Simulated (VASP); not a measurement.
## Quasiparticle energies of CuI (Marshite) in VASP

Wanted: how far GW moves the Kohn-Sham levels of CuI (Marshite). The cell is of the zinc-blende type, one of the forms listed for this formula. The start is a cell from a database of measured crystal structures.

Main program and level: VASP 6.6.1; PBE; plane waves and PAW (Cu_GW, I_GW), in the first sound run; inputs show where later runs differ.

Report form: the programs' logs are mostly left out.

The database entry behind the starting cell differs from later determinations by our own check (about 0.15 % long (mineral sample)), so it need not match the best structure at ambient conditions.

### Step 1. Set-up

Symmetry: F-43m, No. 216, cubic system. The conventional cell has a = 6.063 Å, b = 6.063 Å, c = 6.063 Å, α = 90.00°, β = 90.00°, γ = 90.00°. Cu has 4 I at 2.63 Å nearest. Nearest to I lie 4 Cu at 2.63 Å. Farther neighbours and most contacts between anions are not listed.

### Step 2. Ground state, k-mesh 4×4×4

The orbitals come from a self-consistent PBE run with a tight EDIFF and a narrow smearing. KPOINTS_OPT adds the bands along a path, which shows whether the mesh holds the band edges.

The input, INCAR:

```
SYSTEM = CuI
PREC = Accurate
ENCUT = 440
EDIFF = 1E-08
NELM = 100
ISMEAR = 0
SIGMA = 0.01
LREAL = .FALSE.
ALGO = Normal
GGA = PE
NBANDS = 15
LASPH = .TRUE.
LORBIT = 11
LWAVE = .TRUE.
LCHARG = .FALSE.
KPAR = 8
```

The input, POSCAR:

```
CuI
1.0
    0.0000000000      3.0315000000      3.0315000000
    3.0315000000      0.0000000000      3.0315000000
    3.0315000000      3.0315000000      0.0000000000
Cu I
1 1
Direct
    0.2500000000      0.2500000000      0.2500000000
    0.0000000000      0.0000000000      0.0000000000
```

The input, KPOINTS:

```
Automatic mesh
0
Gamma
4 4 4
0 0 0
```

The input, KPOINTS_OPT:

```
Line mode
12
Line-mode
Reciprocal
  0.00000000   0.00000000   0.00000000 GAMMA
  0.50000000   0.00000000   0.50000000 X

  0.50000000   0.00000000   0.50000000 X
  0.50000000   0.25000000   0.75000000 W

  0.50000000   0.25000000   0.75000000 W
  0.37500000   0.37500000   0.75000000 K

  0.37500000   0.37500000   0.75000000 K
  0.00000000   0.00000000   0.00000000 GAMMA

  0.00000000   0.00000000   0.00000000 GAMMA
  0.50000000   0.50000000   0.50000000 L

  0.50000000   0.50000000   0.50000000 L
  0.62500000   0.25000000   0.62500000 U

  0.62500000   0.25000000   0.62500000 U
  0.50000000   0.25000000   0.75000000 W

  0.50000000   0.25000000   0.75000000 W
  0.50000000   0.50000000   0.50000000 L

  0.50000000   0.50000000   0.50000000 L
  0.37500000   0.37500000   0.75000000 K

  0.62500000   0.25000000   0.62500000 U
  0.50000000   0.00000000   0.50000000 X
```

The projector-augmented-wave data sets are Cu_GW and I_GW (PBE family, release 64).

Launch:

```
> mpirun -np 8 vasp_std
```

Run time: 12 s. Hardware: 8 MPI ranks of Intel Xeon Platinum 8488C (Sapphire Rapids), shared host; peak memory 1.4 GiB; 76 s of CPU time.

Numbers from this step:

```yaml
free_energy_toten: -5.544 eV
fermi_energy: 4.019 eV
pressure: 0.2882 GPa
least_gap_on_mesh_and_path: 1.109 eV
least_direct_gap_on_mesh_and_path: 1.109 eV
```

The highest empty bands on the path are converged less tightly, to about 0.1 eV. The electronic bands at the labelled points (eV, zero at the valence-band top; v1 is the highest filled band, c1 the lowest empty one):

```csv
point,v4,v3,v2,v1,c1,c2,c3,c4
Γ,-1.85,0.00,0.00,0.00,1.11,4.88,4.88,4.88
0.55 of the way,-1.80,-1.18,-0.98,-0.98,3.16,3.37,7.04,7.08
X,-1.80,-1.77,-1.50,-1.50,2.71,2.90,9.18,9.76
0.45 of the way,-1.87,-1.77,-1.55,-1.36,3.27,3.41,7.97,8.14
W,-1.90,-1.77,-1.60,-1.26,4.49,4.65,6.01,6.39
0.45 of the way,-1.85,-1.74,-1.58,-1.25,3.75,4.64,6.59,6.98
K,-1.83,-1.71,-1.51,-1.25,3.09,4.62,7.55,7.87
0.55 of the way,-1.83,-1.25,-0.95,-0.32,2.94,4.85,5.52,5.65
Γ,-1.85,0.00,0.00,0.00,1.11,4.88,4.88,4.88
0.45 of the way,-1.86,-1.18,-0.32,-0.32,2.22,5.26,5.39,5.39
L,-1.82,-1.78,-0.71,-0.71,2.14,5.42,5.42,7.39
0.45 of the way,-1.84,-1.74,-1.16,-0.90,3.04,4.88,6.12,7.22
U,-1.83,-1.71,-1.51,-1.25,3.09,4.62,7.55,7.87
0.45 of the way,-1.84,-1.73,-1.56,-1.25,3.56,4.64,6.79,7.14
W,-1.90,-1.77,-1.60,-1.26,4.49,4.65,6.01,6.39
0.45 of the way,-1.84,-1.72,-1.36,-1.04,3.62,4.65,6.19,7.55
L,-1.82,-1.78,-0.71,-0.71,2.14,5.42,5.42,7.39
0.45 of the way,-1.84,-1.74,-1.16,-0.90,3.04,4.88,6.12,7.22
K,-1.83,-1.71,-1.51,-1.25,3.09,4.62,7.55,7.87
jump to U,-1.83,-1.71,-1.51,-1.25,3.09,4.62,7.55,7.87
0.45 of the way,-1.80,-1.79,-1.49,-1.42,2.88,3.48,8.33,8.89
X,-1.80,-1.77,-1.50,-1.50,2.71,2.90,9.18,9.76
```

Of the projections kept (Cu, I), the largest for each band there; the rest of the weight can lie on other orbitals:

```csv
point,v4,v3,v2,v1,c1,c2,c3,c4
Γ,Cu 0.99,Cu 0.64,Cu 0.64,Cu 0.64,Cu 0.53,Cu 0.60,Cu 0.60,Cu 0.60
X,Cu 0.98,Cu 1.00,Cu 0.93,Cu 0.93,Cu 0.63,Cu 0.66,I 0.79,I 0.53
W,Cu 0.97,Cu 1.00,Cu 0.99,Cu 0.93,I 0.53,I 0.65,Cu 0.58,I 0.56
K,Cu 1.00,Cu 0.98,Cu 0.97,Cu 0.88,Cu 0.62,I 0.58,I 0.68,I 0.58
Γ,Cu 0.99,Cu 0.64,Cu 0.64,Cu 0.64,Cu 0.53,Cu 0.60,Cu 0.60,Cu 0.60
L,Cu 0.99,Cu 0.99,Cu 0.74,Cu 0.74,Cu 0.62,Cu 0.55,Cu 0.55,I 0.74
```

The cell has a gap of 1.11 eV on mesh and path. Spin-orbit coupling is left out, which can shift or reorder these edges.

### Step 3. Empty bands, k-mesh 4×4×4

The next step needs empty bands that the ground-state run didn't converge, so the Hamiltonian is diagonalised exactly for NBANDS bands, in a single step. LOPTICS writes the k-derivatives of the orbitals (WAVEDER), which give the long-wavelength limit of the screening.

The input, INCAR:

```
SYSTEM = CuI
PREC = Accurate
ENCUT = 440
ISMEAR = 0
SIGMA = 0.01
LREAL = .FALSE.
GGA = PE
NBANDS = 128
LASPH = .TRUE.
ALGO = Exact
NELM = 1
LWAVE = .TRUE.
LCHARG = .FALSE.
LOPTICS = .TRUE.
NEDOS = 1000
CSHIFT = 0.1
```

POSCAR is that of step 2.

KPOINTS is that of step 2.

Launch:

```
> mpirun -np 8 vasp_std
```

Wall time 7.6 s (8 MPI ranks); peak memory 1.2 GiB; 43 s of CPU time.

The gap is read at the computed k points alone, so it is an upper bound if they miss the band edges.

A gap read on the k-mesh alone can miss the band edges.

This step gave:

```yaml
gap_on_the_k_mesh: 1.109 eV
least_direct_gap_on_the_k_mesh: 1.109 eV
```

WAVECAR now holds 128 bands for 18 electrons. Its independent-particle dielectric tensor has xx, yy, zz = 10.0, 10.0, 10.0 on this mesh, which isn't tested for convergence in mesh or bands and lacks local fields.

### Step 4. G0W0, k-mesh 4×4×4

This step: G0W0 on PBE; plane waves and PAW (Cu_GW, I_GW) (VASP 6.6.1).

One pass of GW corrects the levels to first order, with G and W from the starting orbitals.

The input, INCAR:

```
SYSTEM = CuI
PREC = Accurate
ENCUT = 440
ISMEAR = 0
SIGMA = 0.01
LREAL = .FALSE.
GGA = PE
NBANDS = 128
LASPH = .TRUE.
ALGO = EVGW0
NELMGW = 1
ENCUTGW = 100
NOMEGA = 48
PRECFOCK = Fast
NBANDSGW = 24
LWAVE = .FALSE.
LCHARG = .FALSE.
```

POSCAR is that of step 3.

KPOINTS is that of step 3.

Launch:

```
> mpirun -np 8 vasp_std
```

Wall time 30 s (8 MPI ranks); peak memory 1.4 GiB.

Numbers from this step:

```yaml
quasiparticle_gap_on_the_mesh: 2.231 eV
smallest_direct_quasiparticle_gap_on_the_mesh: 2.231 eV
gap_of_the_starting_orbitals_on_the_mesh: 1.109 eV
```

GW takes the gap from 1.109 to 2.231 eV. Spin-orbit coupling is left out. The value holds for 128 bands, ENCUTGW = 100 eV and this mesh, and isn't shown to be converged in them.

### Step 5. Ground state, k-mesh 6×6×6

This step: PBE; plane waves and PAW (Cu_GW, I_GW) (VASP 6.6.1).

Many-body steps start from the orbitals of a self-consistent run, here PBE. A small SIGMA keeps every occupation at zero or full.

The input, INCAR:

```
SYSTEM = CuI
PREC = Accurate
ENCUT = 440
EDIFF = 1E-08
NELM = 100
ISMEAR = 0
SIGMA = 0.01
LREAL = .FALSE.
ALGO = Normal
GGA = PE
NBANDS = 15
LASPH = .TRUE.
LORBIT = 11
LWAVE = .TRUE.
LCHARG = .FALSE.
KPAR = 8
```

POSCAR is that of step 4.

The input, KPOINTS:

```
Automatic mesh
0
Gamma
6 6 6
0 0 0
```

Launch:

```
> mpirun -np 8 vasp_std
```

The job ended after 8.2 s (8 MPI ranks; peak memory 1.3 GiB).

The cell has a gap of 1.11 eV on this mesh. Spin-orbit coupling is left out, which can shift or reorder these edges.

### Step 6. Empty bands, k-mesh 6×6×6

The empty bands are made again, for the run that follows.

The input, INCAR:

```
SYSTEM = CuI
PREC = Accurate
ENCUT = 440
ISMEAR = 0
SIGMA = 0.01
LREAL = .FALSE.
GGA = PE
NBANDS = 128
LASPH = .TRUE.
ALGO = Exact
NELM = 1
LWAVE = .TRUE.
LCHARG = .FALSE.
LOPTICS = .TRUE.
NEDOS = 1000
CSHIFT = 0.1
```

POSCAR is that of step 5.

KPOINTS is that of step 5.

Launch:

```
> mpirun -np 8 vasp_std
```

It took 12 s on 8 MPI ranks; peak memory 1.6 GiB.

### Step 7. G0W0, k-mesh 6×6×6

This step: G0W0 on PBE; plane waves and PAW (Cu_GW, I_GW) (VASP 6.6.1).

The mesh goes to 6×6×6.

The input, INCAR:

```
SYSTEM = CuI
PREC = Accurate
ENCUT = 440
ISMEAR = 0
SIGMA = 0.01
LREAL = .FALSE.
GGA = PE
NBANDS = 128
LASPH = .TRUE.
ALGO = EVGW0
NELMGW = 1
ENCUTGW = 100
NOMEGA = 48
PRECFOCK = Fast
NBANDSGW = 24
LWAVE = .FALSE.
LCHARG = .FALSE.
```

POSCAR is that of step 6.

KPOINTS is that of step 6.

Launch:

```
> mpirun -np 8 vasp_std
```

Wall time 2.9 min (8 MPI ranks); peak memory 2.5 GiB.

The gap is now 2.275 eV, +44 meV against the GW run before. Spin-orbit coupling is left out.

### Step 8. Ground state, k-mesh 8×8×8

This step: PBE; plane waves and PAW (Cu_GW, I_GW) (VASP 6.6.1).

The orbitals come from a self-consistent PBE run. A small SIGMA keeps every occupation at zero or full.

The input, INCAR:

```
SYSTEM = CuI
PREC = Accurate
ENCUT = 440
EDIFF = 1E-08
NELM = 100
ISMEAR = 0
SIGMA = 0.01
LREAL = .FALSE.
ALGO = Normal
GGA = PE
NBANDS = 15
LASPH = .TRUE.
LORBIT = 11
LWAVE = .TRUE.
LCHARG = .FALSE.
KPAR = 8
```

POSCAR is that of step 7.

The input, KPOINTS:

```
Automatic mesh
0
Gamma
8 8 8
0 0 0
```

Launch:

```
> mpirun -np 8 vasp_std
```

The job ended after 9.2 s (8 MPI ranks; peak memory 1.5 GiB).

The cell has a gap of 1.11 eV on this mesh. Spin-orbit coupling is left out, which can shift or reorder these edges.

### Step 9. Empty bands, k-mesh 8×8×8

The input, INCAR:

```
SYSTEM = CuI
PREC = Accurate
ENCUT = 440
ISMEAR = 0
SIGMA = 0.01
LREAL = .FALSE.
GGA = PE
NBANDS = 128
LASPH = .TRUE.
ALGO = Exact
NELM = 1
LWAVE = .TRUE.
LCHARG = .FALSE.
LOPTICS = .TRUE.
NEDOS = 1000
CSHIFT = 0.1
```

POSCAR is that of step 8.

KPOINTS is that of step 8.

Launch:

```
> mpirun -np 8 vasp_std
```

Wall time 19 s (8 MPI ranks); peak memory 2 GiB.

### Step 10. G0W0, k-mesh 8×8×8

This step: G0W0 on PBE; plane waves and PAW (Cu_GW, I_GW) (VASP 6.6.1).

The mesh goes to 8×8×8.

The input, INCAR:

```
SYSTEM = CuI
PREC = Accurate
ENCUT = 440
ISMEAR = 0
SIGMA = 0.01
LREAL = .FALSE.
GGA = PE
NBANDS = 128
LASPH = .TRUE.
ALGO = EVGW0
NELMGW = 1
ENCUTGW = 100
NOMEGA = 48
PRECFOCK = Fast
NBANDSGW = 24
LWAVE = .FALSE.
LCHARG = .FALSE.
```

POSCAR is that of step 9.

KPOINTS is that of step 9.

Launch:

```
> mpirun -np 8 vasp_std
```

Run time: 11 min. Hardware: 8 MPI ranks; peak memory 5.1 GiB.

The gap is now 2.272 eV, -3 meV against the GW run before. Spin-orbit coupling is left out.

### Step 11. Summary

This step: GW series: G0W0 on PBE; plane waves and PAW (VASP 6.6.1).

Derived from the runs above.

Cost is wall time times ranks on a shared host, with the step that makes the empty bands. GW runs:

```csv
level,bands,ENCUTGW (eV),NOMEGA,k mesh,starting gap (eV),quasiparticle gap (eV),direct gap (eV),cost (core minutes)
G0W0,128,100,48,4x4x4,1.109,2.231,2.231,5.01
G0W0,128,100,48,6x6x6,1.112,2.275,2.275,24.83
G0W0,128,100,48,8x8x8,1.113,2.272,2.272,94.17
```

### Step 12. What came out

```json
{
  "G0W0 on PBE, 128 bands, ENCUTGW 100 eV, NOMEGA 48, mesh 8×8×8": "1.113 → 2.272 eV",
  "G0W0 on PBE, 128 bands, ENCUTGW 100 eV, NOMEGA 48, mesh 4×4×4": "1.109 → 2.231 eV"
}
```

**Reading.** G0W0 gives a quasiparticle gap of 2.272 eV on the mesh, 1.16 eV over the PBE gap on the same mesh. On mesh and path the starting valence top lies at Γ and the conduction bottom at Γ, so the starting gap is direct. Both points lie on the GW mesh. The steps of the series move the gap by +44, -3 meV; the last costs 3.8 times the one before. The last step lies within a tolerance of 30 meV, picked for this account, and the last two together move the gap by +41 meV. Every mesh holds the starting band edges. Bands and response cutoff weren't varied. In Cu_GW the d shell is in the valence without all the semicore s and p states of the same shell; those stay frozen in the core, and how far that moves the GW gap wasn't tested here. Spin-orbit coupling is left out; with Cu and I in the cell it can split or shift band edges, by an amount that depends on which atoms form them and isn't tested here. Not tabulated here, as repeats of values shown or as unfit to read for their mesh, reference level or band range: eps2 curves (empty bands); eps1 curves and static values (empty bands); gaps (empty bands).

### A fault in the set-up: too few frequencies

VASP gave no warning about it, but the frequency grid of the run of step 4 is coarse. NOMEGA = 48 has to cover frequencies up to 187 eV, and near 10 eV its points are 0.47 eV apart. Unless CSHIFT is set, fewer frequencies also mean a wider broadening of the response, and a wide broadening shifts the quasiparticle levels.

The cure is more frequencies, with the end of the grid's dense part (OMEGAMAX) set by hand. CSHIFT is fixed as well, or the broadening would change with every grid. After a fresh ground state and empty bands, the GW step runs with these changes:

```diff
-NOMEGA = 48
+NOMEGA = 384
+MAXMEM = 1400
+OMEGAMAX = 30
+CSHIFT = 0.2
```

MAXMEM only caps each rank's memory. Started by `mpirun -np 8 vasp_std`, it gives these band edges in OUTCAR:

```text
 k-point   1 :       0.0000    0.0000    0.0000
  band No.  KS-energies  QP-energies   sigma(KS)   V_xc(KS)     V^pw_x(r,r')   Z            occupation Imag(sigma)
    ...
      9       3.9764       3.3041     -17.9578     -16.9944     -23.0782       0.6979       2.0000       0.0667
     10       5.0859       5.4849      -8.7963      -9.3168      -4.9214       0.7666       0.0000      -0.0526
```

All runs of the test:

| run | NOMEGA | OMEGAMAX (eV) | CSHIFT (eV) | spacing near 10 eV (eV) | gap (eV) | wall time |
| --- | --- | --- | --- | --- | --- | --- |
| first run | 48 | default | default | 0.47 | 2.231 | 30 s |
| the same again | 48 | default | default | 0.47 | 2.231 | 37 s |
| test | 192 | 30 | 0.4 | 0.29 | 2.231 | 46 s |
| test | 192 | 30 | 0.2 | 0.29 | 2.181 | 42 s |
| rerun | 384 | 30 | 0.2 | 0.15 | 2.181 | 57 s |
| test | 384 | 30 | 0.1 | 0.15 | 2.164 | 48 s |

Doubling the grid from 192 to 384 points moves the gap by under 1 meV. Halving the broadening from 0.4 to 0.2 eV moves it by 50 meV, and halving it again by 17 meV. So the frequency integration is now good to about 0.04 eV. The first run was on 8 MPI ranks of Intel Xeon Platinum 8488C (Sapphire Rapids), shared host. The new runs used another build of VASP 6.6.1, on 8 MPI ranks of AMD EPYC (Zen 3) in a virtual machine, shared host.

Each of these GW runs was repeated in this way:

| run | first gap (eV) | rerun (eV) | change (eV) | NOMEGA | last doubling (eV) | wall time, on various hosts |
| --- | --- | --- | --- | --- | --- | --- |
| G0W0 on PBE, 4×4×4 mesh (step 4) | 2.231 | 2.181 | -0.050 | 48 → 384 | 0.000 | 30 s (8 ranks) → 57 s (8 ranks) |
| G0W0 on PBE, 6×6×6 mesh (step 7) | 2.275 | 2.245 | -0.030 | 48 → 384 | +0.001 | 2.9 min (8 ranks) → 3.7 min (8 ranks) |
| G0W0 on PBE, 8×8×8 mesh (step 10) | 2.272 | 2.254 | -0.017 | 48 → 384 | 0.000 | 11 min (8 ranks) → 14 min (16 ranks) |

The coarse grids put every gap too high, by 0.02 to 0.05 eV. The reruns' values replace them. The error isn't the same in every run: differences between these gaps change by up to 0.03 eV, so comparisons between the runs should be read from the reruns too. Anything else that rests on VASP's first quasiparticle levels still carries the first grid's error. Convergence in the bands, the response cutoff and the k mesh is a separate matter, which this test doesn't settle.

[Lines on the potential files, build, host, timing and source positions are cut from VASP's logs without a mark.]

[Logs are printed without paths, hosts, clocks, repeated set-up lines and the standing remarks that a program may print on its own settings, such as how far it seeks lower states.]

[Hosts, paths, dates, database ids (printed as entryN), source tags and the programs' standing remarks are cut or masked in the printed files.]

[Pressures printed for these runs are not shown converged in the cutoff: they can be off by several GPa and have the wrong sign.]
